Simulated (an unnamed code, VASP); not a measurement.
# Te2W: VASP beside the unnamed code, part 2 of 2

One calculation is typed for both programs; each brings its own data sets. How far apart do they land? The cell is taken from a series of runs on this material, whose earlier steps may have relaxed, scaled, displaced or heated it; both programs get it as it stands.

VASP 6.6.1 and the unnamed code.

So far: The structure; the unnamed code: zone-centre phonons, LDA.

## 3. VASP: zone-centre phonons, LDA

Level of this step: LDA, no spin polarisation; plane waves and PAW (W, Te) (VASP).

The same cell, functional (in two slightly different forms), mesh and smearing now go to VASP, with its own data sets.

Lines of VASP's logs that name or quote its potential files are left out.

Input file INCAR:

```
SYSTEM = Te2W
PREC = Accurate
ENCUT = 600
EDIFF = 1E-08
NELM = 120
ISMEAR = 1
SIGMA = 0.2
LREAL = .FALSE.
ALGO = Normal
GGA = CA
NBANDS = 15
LASPH = .TRUE.
LORBIT = 11
LWAVE = .FALSE.
LCHARG = .FALSE.
ISIF = 2
LDIPOL = .TRUE.
IDIPOL = 3
DIPOL = 0.5 0.5 0.329
LVHAR = .TRUE.
IBRION = 8
GGA_COMPAT = .FALSE.
NELMDL = -8
KPAR = 2
```

Input file POSCAR:

```
Te2W
1.0
    3.5509612906      0.0000000000      0.0000000000
   -1.7754806453      3.0752226855      0.0000000000
    0.0000000000      0.0000000000     30.4240000000
W Te
1 2
Direct
    0.0000000000      0.0000000000      0.3286878780
    0.3333333333      0.6666666667      0.3873940862
    0.6666666667      0.3333333333      0.2699816698
```

Input file KPOINTS:

```
Automatic mesh
0
Gamma
15 15 1
0 0 0
```

The projector-augmented-wave data sets are W and Te (LDA family, release 64).

Run with:

```bash
$ mpirun -np 2 vasp_std
```

Numbers of over 12 decimals in the logs are rounded to 6 here.

The log of the run:

```text
[banner, memory and clock lines left out]
running    2 mpi-ranks, on    1 nodes
 distrk:  each k-point on    1 cores,    2 groups
 distr:  one band on    1 cores,    1 groups

 POSCAR found type information on POSCAR W Te
 POSCAR found :  2 types and       3 ions
 LDA part: xc-table for (Slater(with rela. corr.)+CA(PZ))
 , standard interpolation
 POSCAR, INCAR and KPOINTS ok, starting setup
 FFT: planning ... GRIDC
 FFT: planning ... GRID_SOFT
 FFT: planning ... GRID
 WAVECAR not read
 entering main loop
       N       E                     dE             d eps       ncg     rms          rms(c)
DAV:   1     0.121954545126E+03    0.12195E+03   -0.56052E+03   810   0.916E+02
DAV:   2    -0.740590247107E+01   -0.12936E+03   -0.12096E+03  1383   0.140E+02
DAV:   3    -0.216191567901E+02   -0.14213E+02   -0.13993E+02  1139   0.573E+01
DAV:   4    -0.220457814970E+02   -0.42662E+00   -0.42428E+00  1075   0.131E+01
DAV:   5    -0.220594294484E+02   -0.13648E-01   -0.13645E-01  1302   0.225E+00
DAV:   6    -0.220596337146E+02   -0.20427E-03   -0.20426E-03  1114   0.231E-01
DAV:   7    -0.220596395713E+02   -0.58567E-05   -0.58566E-05  1316   0.365E-02
DAV:   8    -0.220596396813E+02   -0.11003E-06   -0.11009E-06  1157   0.395E-03    0.188E+01
DAV:   9    -0.215293776374E+02    0.53026E+00   -0.16655E+00  1096   0.747E+00    0.873E+00
DAV:  10    -0.214807119120E+02    0.48666E-01   -0.16574E+00  1027   0.763E+00    0.411E+00
DAV:  11    -0.213068657821E+02    0.17385E+00   -0.33208E-01   978   0.404E+00    0.877E-01
DAV:  12    -0.213065143970E+02    0.35139E-03   -0.68058E-02  1055   0.150E+00    0.355E-01
DAV:  13    -0.213049486493E+02    0.15657E-02   -0.56975E-03  1048   0.524E-01    0.203E-01
DAV:  14    -0.213051854769E+02   -0.23683E-03   -0.48534E-04  1048   0.157E-01    0.203E-01
[...]
DAV:  25    -0.213060725797E+02   -0.18133E-05   -0.41944E-08   911   0.809E-04    0.936E-04
DAV:  26    -0.213060732360E+02   -0.65629E-06   -0.66391E-09   911   0.427E-04    0.480E-04
DAV:  27    -0.213060736420E+02   -0.40595E-06   -0.61450E-09   792   0.455E-04    0.117E-04
DAV:  28    -0.213060740806E+02   -0.43864E-06   -0.64834E-09   804   0.335E-04    0.206E-04
DAV:  29    -0.213060740971E+02   -0.16504E-07    0.56767E-10   888   0.118E-04    0.192E-04
DAV:  30    -0.213060741222E+02   -0.25110E-07    0.59584E-10   643   0.107E-04    0.726E-05
DAV:  31    -0.213060741670E+02   -0.44826E-07    0.41585E-10   685   0.818E-05    0.574E-05
DAV:  32    -0.213060741708E+02   -0.37815E-08    0.88429E-10   748   0.233E-05
   1 F= -.21306074E+02 E0= -.21306838E+02  d E =0.229296E-02
 Linear response reoptimize wavefunctions to high precision
DAV:   1    -0.213060741750E+02   -0.41589E-08    0.90356E-10   727   0.189E-05
DAV:   2    -0.213060741749E+02    0.49113E-10    0.93350E-10   720   0.699E-06
 Linear response DOF=           4
 Linear response progress:
  Degree of freedom:   1/  4
       N       E                     dE             d eps       ncg     rms          rms(c)
RMM:   1    -0.119034345183E+00   -0.11903E+00   -0.97039E-02  3167   0.172E+00
RMM:   2    -0.117144202863E+00    0.18901E-02   -0.25919E-03  2949   0.261E-01    0.105E-01
RMM:   3    -0.116930092269E+00    0.21411E-03   -0.15835E-04  3110   0.680E-02    0.593E-02
RMM:   4    -0.116942545400E+00   -0.12453E-04   -0.16231E-04  3056   0.727E-02    0.792E-03
RMM:   5    -0.116961500823E+00   -0.18955E-04   -0.27924E-06  3360   0.110E-02    0.290E-03
RMM:   6    -0.116966349461E+00   -0.48486E-05   -0.21151E-07  3390   0.261E-03    0.110E-03
RMM:   7    -0.116966680798E+00   -0.33134E-06   -0.82255E-09  3389   0.102E-03    0.381E-04
RMM:   8    -0.116966056293E+00    0.62450E-06    0.10540E-07  3547   0.311E-04    0.145E-04
RMM:   9    -0.116965802837E+00    0.25346E-06    0.67712E-09  3493   0.113E-04    0.471E-05
RMM:  10    -0.116965773770E+00    0.29067E-07    0.28194E-09  3595   0.394E-05    0.118E-05
RMM:  11    -0.116965791579E+00   -0.17809E-07   -0.88768E-09  3554   0.112E-05    0.371E-06
RMM:  12    -0.116965807316E+00   -0.15736E-07   -0.21636E-09  3464   0.452E-06    0.156E-06
RMM:  13    -0.116965808118E+00   -0.80239E-09   -0.11903E-09  2997   0.200E-06    0.627E-07
 first order change of Fermi-energy   0.49992E-03
 force on displaced ion       1 direction 1 :  -8.036   0.000   0.000
 Linear response progress:
  Degree of freedom:   2/  4
       N       E                     dE             d eps       ncg     rms          rms(c)
RMM:   1    -0.171913223844E+00   -0.17191E+00   -0.15227E-01  1778   0.209E+00
RMM:   2    -0.151032359294E+00    0.20881E-01   -0.84926E-03  1367   0.514E-01    0.299E-01
RMM:   3    -0.147302542131E+00    0.37298E-02   -0.13660E-02  1396   0.379E-01    0.119E-01
RMM:   4    -0.146434878918E+00    0.86766E-03   -0.11830E-03  1289   0.137E-01    0.622E-02
RMM:   5    -0.146568955126E+00   -0.13408E-03   -0.18831E-04  1344   0.637E-02    0.356E-02
RMM:   6    -0.146742377113E+00   -0.17342E-03   -0.37095E-05  1385   0.296E-02    0.853E-03
RMM:   7    -0.146760191094E+00   -0.17814E-04   -0.28961E-06  1381   0.726E-03    0.293E-03
RMM:   8    -0.146775913601E+00   -0.15723E-04   -0.71948E-07  1395   0.325E-03    0.194E-03
RMM:   9    -0.146804630084E+00   -0.28716E-04   -0.17769E-06  1371   0.420E-03    0.113E-03
RMM:  10    -0.146820708447E+00   -0.16078E-04   -0.93564E-07  1394   0.275E-03    0.777E-04
RMM:  11    -0.146832017639E+00   -0.11309E-04   -0.43888E-07  1438   0.184E-03    0.309E-04
RMM:  12    -0.146836373407E+00   -0.43558E-05   -0.45535E-07  1520   0.152E-03    0.195E-04
RMM:  13    -0.146836453991E+00   -0.80584E-07   -0.10036E-07  1498   0.701E-04    0.106E-04
RMM:  14    -0.146834773666E+00    0.16803E-05   -0.35433E-07  1487   0.750E-04    0.823E-05
RMM:  15    -0.146833662569E+00    0.11111E-05   -0.32423E-07  1504   0.273E-04    0.557E-05
RMM:  16    -0.146832833809E+00    0.82876E-06   -0.50198E-08  1502   0.193E-04    0.269E-05
RMM:  17    -0.146832482734E+00    0.35108E-06    0.83772E-09  1455   0.703E-05    0.110E-05
RMM:  18    -0.146832270568E+00    0.21217E-06    0.43932E-08  1472   0.381E-05    0.332E-06
RMM:  19    -0.146832265939E+00    0.46287E-08    0.77012E-09  1422   0.141E-05    0.200E-06
 first order change of Fermi-energy   0.51305E-01
 force on displaced ion       1 direction 3 :  -0.000   0.000 -15.686
 Linear response progress:
  Degree of freedom:   3/  4
       N       E                     dE             d eps       ncg     rms          rms(c)
RMM:   1    -0.393224688265E-01   -0.39322E-01    0.22908E-02  8049   0.105E+00
RMM:   2    -0.389822844344E-01    0.34018E-03   -0.15480E-03  5594   0.260E-01    0.731E-02
RMM:   3    -0.389842520353E-01   -0.19676E-05   -0.10269E-04  5652   0.600E-02    0.425E-02
RMM:   4    -0.389889128176E-01   -0.46608E-05   -0.21155E-05  5779   0.240E-02    0.139E-02
RMM:   5    -0.389886024264E-01    0.31039E-06   -0.18580E-06  6093   0.708E-03    0.265E-03
RMM:   6    -0.389783824765E-01    0.10220E-04   -0.21469E-07  5861   0.348E-03    0.625E-04
RMM:   7    -0.389779577257E-01    0.42475E-06   -0.53324E-08  6240   0.625E-04    0.475E-04
RMM:   8    -0.389777446841E-01    0.21304E-06    0.27578E-08  6220   0.210E-04    0.186E-04
RMM:   9    -0.389776786812E-01    0.66003E-07    0.33151E-08  6053   0.912E-05    0.553E-05
RMM:  10    -0.389776411797E-01    0.37502E-07    0.12102E-08  6429   0.275E-05    0.191E-05
RMM:  11    -0.389776309230E-01    0.10257E-07   -0.48271E-09  6225   0.818E-06    0.935E-06
RMM:  12    -0.389776239855E-01    0.69375E-08   -0.40286E-09  5838   0.380E-06    0.158E-06
 first order change of Fermi-energy   0.15839E-03
 force on displaced ion       2 direction 1 :  -5.351  -0.000  -0.002
 Linear response progress:
  Degree of freedom:   4/  4
       N       E                     dE             d eps       ncg     rms          rms(c)
RMM:   1    -0.121150886707E+00   -0.12115E+00   -0.65540E-02  2341   0.161E+00
RMM:   2    -0.856582804274E-01    0.35493E-01   -0.90804E-03  1383   0.615E-01    0.283E-01
RMM:   3    -0.807536980615E-01    0.49046E-02   -0.20096E-02  1502   0.466E-01    0.210E-01
RMM:   4    -0.794372456702E-01    0.13165E-02   -0.13318E-03  1321   0.156E-01    0.111E-01
RMM:   5    -0.794563012740E-01   -0.19056E-04   -0.22262E-04  1360   0.684E-02    0.524E-02
RMM:   6    -0.795290516195E-01   -0.72750E-04   -0.53536E-05  1400   0.322E-02    0.199E-02
RMM:   7    -0.795859030909E-01   -0.56851E-04   -0.75288E-06  1391   0.126E-02    0.112E-02
RMM:   8    -0.796583886198E-01   -0.72486E-04   -0.35404E-06  1413   0.776E-03    0.302E-03
RMM:   9    -0.796721018815E-01   -0.13713E-04   -0.46702E-07  1424   0.295E-03    0.176E-03
RMM:  10    -0.797423391690E-01   -0.70237E-04   -0.29976E-06  1413   0.533E-03    0.115E-03
RMM:  11    -0.797504459067E-01   -0.81067E-05   -0.49751E-07  1424   0.132E-03    0.781E-04
RMM:  12    -0.797653295061E-01   -0.14884E-04   -0.12190E-06  1435   0.169E-03    0.403E-04
RMM:  13    -0.797677985661E-01   -0.24691E-05   -0.54974E-07  1515   0.755E-04    0.241E-04
RMM:  14    -0.797699167955E-01   -0.21182E-05   -0.97819E-07  1532   0.135E-03    0.122E-04
[...]
RMM:  19    -0.797656136391E-01    0.16165E-06   -0.11538E-07  1493   0.397E-05    0.250E-05
RMM:  20    -0.797655809718E-01    0.32667E-07   -0.45210E-08  1438   0.219E-05    0.846E-06
RMM:  21    -0.797656223415E-01   -0.41370E-07    0.63026E-10  1427   0.938E-06    0.547E-06
RMM:  22    -0.797656620609E-01   -0.39719E-07   -0.59124E-09  1291   0.537E-06    0.115E-06
RMM:  23    -0.797657476643E-01   -0.85603E-07   -0.91206E-10  1279   0.386E-06    0.162E-06
RMM:  24    -0.797658254607E-01   -0.77796E-07   -0.57318E-10  1120   0.224E-06    0.603E-07
RMM:  25    -0.797658641250E-01   -0.38664E-07    0.12957E-09  1159   0.216E-06    0.234E-07
RMM:  26    -0.797658733558E-01   -0.92307E-08    0.96744E-10   928   0.130E-06    0.143E-07
 first order change of Fermi-energy  -0.16046E+00
 force on displaced ion       2 direction 3 :   0.000  -0.000 -12.507
 Linear response finished
```

Hardware: 2 MPI ranks of Intel Xeon Platinum 8488C (Sapphire Rapids), shared host.

From OUTCAR (step 3):

```text
ion  position               nearest neighbor table
   1  0.000  0.000  0.329-   3 2.72   2 2.72   3 2.72   2 2.72   3 2.72   2 2.72
   2  0.333  0.667  0.387-   1 2.72   1 2.72   1 2.72
   3  0.667  0.333  0.270-   1 2.72   1 2.72   1 2.72

  LATTYP: Found a hexagonal cell.
 ALAT       =     3.5509612906
 C/A-ratio  =     8.5678207984

 Subroutine GETGRP returns: Found 12 space group operations
 (whereof  6 operations were pure point group operations)

The static configuration has the point symmetry C_3v.
 The point group associated with its full space group is D_3d.

 Found     27 irreducible k-points:

   k-points           NKPTS =     27   k-points in BZ     NKDIM =     27   number of bands    NBANDS=     15

   dimension x,y,z NGX =    28 NGY =   28 NGZ =  250
   dimension x,y,z NGXF=    56 NGYF=   56 NGZF=  500

   ENCUT  =  600.0 eV  44.10 Ry    6.64 a.u.   7.09  7.09 60.76*2*pi/ulx,y,z

   NELECT =      18.0000    total number of electrons

 k-points in reciprocal lattice and weights: Automatic mesh
   0.00000000  0.00000000  0.00000000       0.004
   0.06666667  0.00000000  0.00000000       0.027
   0.13333333 -0.00000000  0.00000000       0.027
   0.20000000 -0.00000000  0.00000000       0.027
   0.26666667 -0.00000000  0.00000000       0.027
   0.33333333 -0.00000000  0.00000000       0.027
   0.40000000 -0.00000000  0.00000000       0.027
   0.46666667 -0.00000000  0.00000000       0.027
   0.06666667  0.06666667  0.00000000       0.027
[...]
0.33333333  0.26666667  0.00000000       0.053
   0.33333333  0.33333333  0.00000000       0.009

 dipolmoment           0.000000      0.000000     -0.000000 electrons x Angstroem

 average (electrostatic) potential at core
       1 -48.1843       2 -97.2471       3 -97.2471

  Total       -2.0590038     -2.0590038     -0.0347578      0.0000000     -0.0000000     -0.0000000
  in kB       -9.9295349     -9.9295349     -0.1676191      0.0000000     -0.0000000     -0.0000000
  external PRESSURE =      -6.6755630 kB  Pullay stress =       0.0000000 kB

  energy-cutoff  :      600.00
  volume of cell :      332.23
      direct lattice vectors                 reciprocal lattice vectors
     3.550961291  0.000000000  0.000000000     0.281613884  0.162589852  0.000000000
    -1.775480645  3.075222685  0.000000000     0.000000000  0.325179703  0.000000000
     0.000000000  0.000000000 30.424000000     0.000000000  0.000000000  0.032868788

 POSITION                                       TOTAL-FORCE (eV/Angst)
 -----------------------------------------------------------------------------------
      0.00000      0.00000     10.00000         0.000000      0.000000     -0.000000
     -0.00000      2.05015     11.78608        -0.000000      0.000000     -0.008232
      1.77548      1.02507      8.21392         0.000000      0.000000      0.008232
 -----------------------------------------------------------------------------------
    total drift:                               -0.000000      0.000000     -0.000004

 Eigenvectors and eigenvalues of the dynamical matrix
 ----------------------------------------------------

   1 f  =    6.724626 THz    42.252073 2PiTHz  224.309389 cm-1    27.810807 meV
             X         Y         Z           dx          dy          dz
      0.000000  0.000000 10.000000    -0.000000   -0.000000   -0.684133
     -0.000000  2.050148 11.786078    -0.000000   -0.000000    0.515733
      1.775481  1.025074  8.213922     0.000000    0.000000    0.515733

   2 f  =    4.912374 THz    30.865353 2PiTHz  163.859144 cm-1    20.315935 meV
             X         Y         Z           dx          dy          dz
      0.000000  0.000000 10.000000    -0.000000   -0.000000    0.000000
     -0.000000  2.050148 11.786078     0.000000    0.000000    0.707107
      1.775481  1.025074  8.213922     0.000000    0.000000   -0.707107

   3 f  =    4.286509 THz    26.932932 2PiTHz  142.982557 cm-1    17.727570 meV
             X         Y         Z           dx          dy          dz
      0.000000  0.000000 10.000000     0.762476   -0.000004   -0.000000
     -0.000000  2.050148 11.786078    -0.457510    0.000002    0.000000
      1.775481  1.025074  8.213922    -0.457510    0.000002   -0.000000

   4 f  =    4.286509 THz    26.932932 2PiTHz  142.982557 cm-1    17.727570 meV
             X         Y         Z           dx          dy          dz
      0.000000  0.000000 10.000000     0.000004    0.762476    0.000000
     -0.000000  2.050148 11.786078    -0.000002   -0.457510    0.000000
      1.775481  1.025074  8.213922    -0.000002   -0.457510   -0.000000

   5 f  =    3.578522 THz    22.484517 2PiTHz  119.366645 cm-1    14.799571 meV
             X         Y         Z           dx          dy          dz
      0.000000  0.000000 10.000000    -0.000000   -0.000000   -0.000000
     -0.000000  2.050148 11.786078     0.707107   -0.000012    0.000000
      1.775481  1.025074  8.213922    -0.707107    0.000012   -0.000000

   6 f  =    3.578522 THz    22.484517 2PiTHz  119.366645 cm-1    14.799571 meV
             X         Y         Z           dx          dy          dz
      0.000000  0.000000 10.000000     0.000000   -0.000000   -0.000000
     -0.000000  2.050148 11.786078    -0.000012   -0.707107   -0.000000
      1.775481  1.025074  8.213922     0.000012    0.707107   -0.000000

   7 f/i=    0.000495 THz     0.003111 2PiTHz    0.016518 cm-1     0.002048 meV
             X         Y         Z           dx          dy          dz
      0.000000  0.000000 10.000000    -0.020987   -0.646677    0.000000
     -0.000000  2.050148 11.786078    -0.017489   -0.538868    0.000000
      1.775481  1.025074  8.213922    -0.017489   -0.538868    0.000000

   8 f/i=    0.000495 THz     0.003111 2PiTHz    0.016518 cm-1     0.002048 meV
             X         Y         Z           dx          dy          dz
      0.000000  0.000000 10.000000    -0.646677    0.020987   -0.000000
     -0.000000  2.050148 11.786078    -0.538868    0.017489   -0.000000
      1.775481  1.025074  8.213922    -0.538868    0.017489   -0.000000

   9 f/i=    0.767224 THz     4.820610 2PiTHz   25.591837 cm-1     3.172982 meV
             X         Y         Z           dx          dy          dz
      0.000000  0.000000 10.000000     0.000000   -0.000000   -0.729357
     -0.000000  2.050148 11.786078     0.000000   -0.000000   -0.483755
      1.775481  1.025074  8.213922     0.000000   -0.000000   -0.483755

 ELASTIC MODULI CONTR FROM IONIC RELAXATION (kBar)
 Direction    XX          YY          ZZ          XY          YZ          ZX
 --------------------------------------------------------------------------------
 XX        -144.8968    -91.2567   -213.2581     -0.0000     74.4856      0.0000
 YY         -91.2567   -144.8968   -213.2581     -0.0000    -74.4856      0.0000
 ZZ        -213.2581   -213.2581   -385.1650     -0.0000      0.0000      0.0000
 XY          -0.0000     -0.0000     -0.0000    -26.8201     -0.0000     67.4055
 YZ          74.4856    -74.4856      0.0000     -0.0000   -206.8639      0.0000
 ZX           0.0000      0.0000      0.0000     67.4055      0.0000   -169.4067
 --------------------------------------------------------------------------------

 vacuum level on the upper side and lower side of the slab         2.727         2.727
```

This run has no spin polarisation, so a moment on W, if there is one, isn't seen. Energies printed during the response cycles are not total energies of the cell. The data set W keeps the semicore shell frozen, which is cheaper and a little less accurate.

## 4. Side by side

Known differences besides the potentials themselves: the two LDA forms differ slightly; the unnamed code cuts the interaction across the vacuum, VASP repeats the sheet with a dipole correction (LDIPOL); the data sets hold 46 valence electrons in the unnamed code (on its PAW soft_1 files) and 18 in VASP; the cutoff is 420 eV in the unnamed code and 600 eV in VASP; VASP's log shows a relativistic correction to its local exchange, the unnamed code's none. Total energies have different zeros and are not compared.

The two programs side by side:

| quantity | unnamed code | VASP | difference |
| --- | --- | --- | --- |
| frequency 1 of the sorted lists (cm⁻¹) | 0.0 | -25.6 | +25.6 |

That frequency is where the two lists differ most. Here are all the zone-centre modes by rising frequency (cm⁻¹; imaginary ones negative). Three are rigid translations and should lie at zero:

| program | modes |
| --- | --- |
| unnamed code | 0.0, 0.0, 0.0, 119.4, 119.4, 143.9, 143.9, 162.5, 218.5 |
| VASP | -25.6, 0.0, 0.0, 119.4, 119.4, 143.0, 143.0, 163.9, 224.3 |

Not compared: the zone-centre modes one by one (VASP has an acoustic mode far from zero). Where the cell holds vacuum, a pressure given here is an average over it and none of the material.

## 5. Results

```
difference in frequency 1 of the sorted lists (zone-centre phonons, LDA) : 26 cm⁻¹
```

The difference in frequency 1 of the sorted lists is 26 cm⁻¹ (zone-centre phonons, LDA). The data sets hold unlike numbers of valence electrons (46 in the unnamed code and 18 in VASP), so part of the differences may come from the potentials. What causes the difference of the zone-centre phonons, LDA pair stays open here. How closely two codes agree says nothing of how well the functional describes the real material.

## A fault in the set-up: the dipole correction in a response run

The input of VASP's phonon run in step 3 combines linear response (IBRION = 8) with the dipole correction (LDIPOL). VASP doesn't warn of that, but in this version the combination can spoil the modes that move atoms along the normal. The modes show it: a free slab can be moved in any direction at no cost, so three of them must be zero, yet only two lie within 10 cm⁻¹ of zero.

The rerun leaves the dipole correction out. Changes to INCAR:

```diff
-LDIPOL = .TRUE.
-IDIPOL = 3
-DIPOL = 0.5 0.5 0.329
-LVHAR = .TRUE.
-KPAR = 2
+KPAR = 4
```

KPAR shares the k points among the ranks. The runs of the test:

| run | LDIPOL |
| --- | --- |
| first run | on |
| rerun | off |
| finite displacements | on |

The modes in cm⁻¹, with imaginary ones negative and each column sorted, so that a row need not be the same vibration throughout:

| no. | first run | rerun | finite displacements | unnamed code, unchanged |
| --- | --- | --- | --- | --- |
| 1 | -25.6 | -0.1 | 0.0 | 0.0 |
| 2 | 0.0 | 0.0 | 0.0 | 0.0 |
| 3 | 0.0 | 0.0 | 0.0 | 0.0 |
| 4 | 119.4 | 119.4 | 119.3 | 119.4 |
| 5 | 119.4 | 119.4 | 119.3 | 119.4 |
| 6 | 143.0 | 143.0 | 143.0 | 143.9 |
| 7 | 143.0 | 143.0 | 143.0 | 143.9 |
| 8 | 163.9 | 163.8 | 163.7 | 162.5 |
| 9 | 224.3 | 218.3 | 218.3 | 218.5 |

Finite displacements (IBRION = 6) are an independent check, and do work with the dipole correction. Row by row, the rerun and that check differ by at most 0.1 cm⁻¹. The first run was on 2 MPI ranks of Intel Xeon Platinum 8488C (Sapphire Rapids), shared host. The new runs used another build of VASP 6.6.1, on 4 MPI ranks of AMD EPYC (Zen 3) in a virtual machine, shared host.

Row by row, the first run and the rerun differ most at no. 1 (-25.6 against -0.1 cm⁻¹) and no. 9 (224.3 against 218.3 cm⁻¹). Row by row, the rerun and the unnamed code differ by at most 1.4 cm⁻¹. The new values replace the first ones. The other numbers above are still those of the first settings.

[Lines on the potential files, build, host, timing and source positions are cut from VASP's logs without a mark.]

[Logs are printed without paths, hosts, clocks, repeated set-up lines and the standing remarks that a program may print on its own settings, such as how far it seeks lower states.]

[Hosts, paths, dates, database ids (printed as entryN), source tags and the programs' standing remarks are cut or masked in the printed files.]

[VASP runs that did not converge can be left out without a line of their own.]
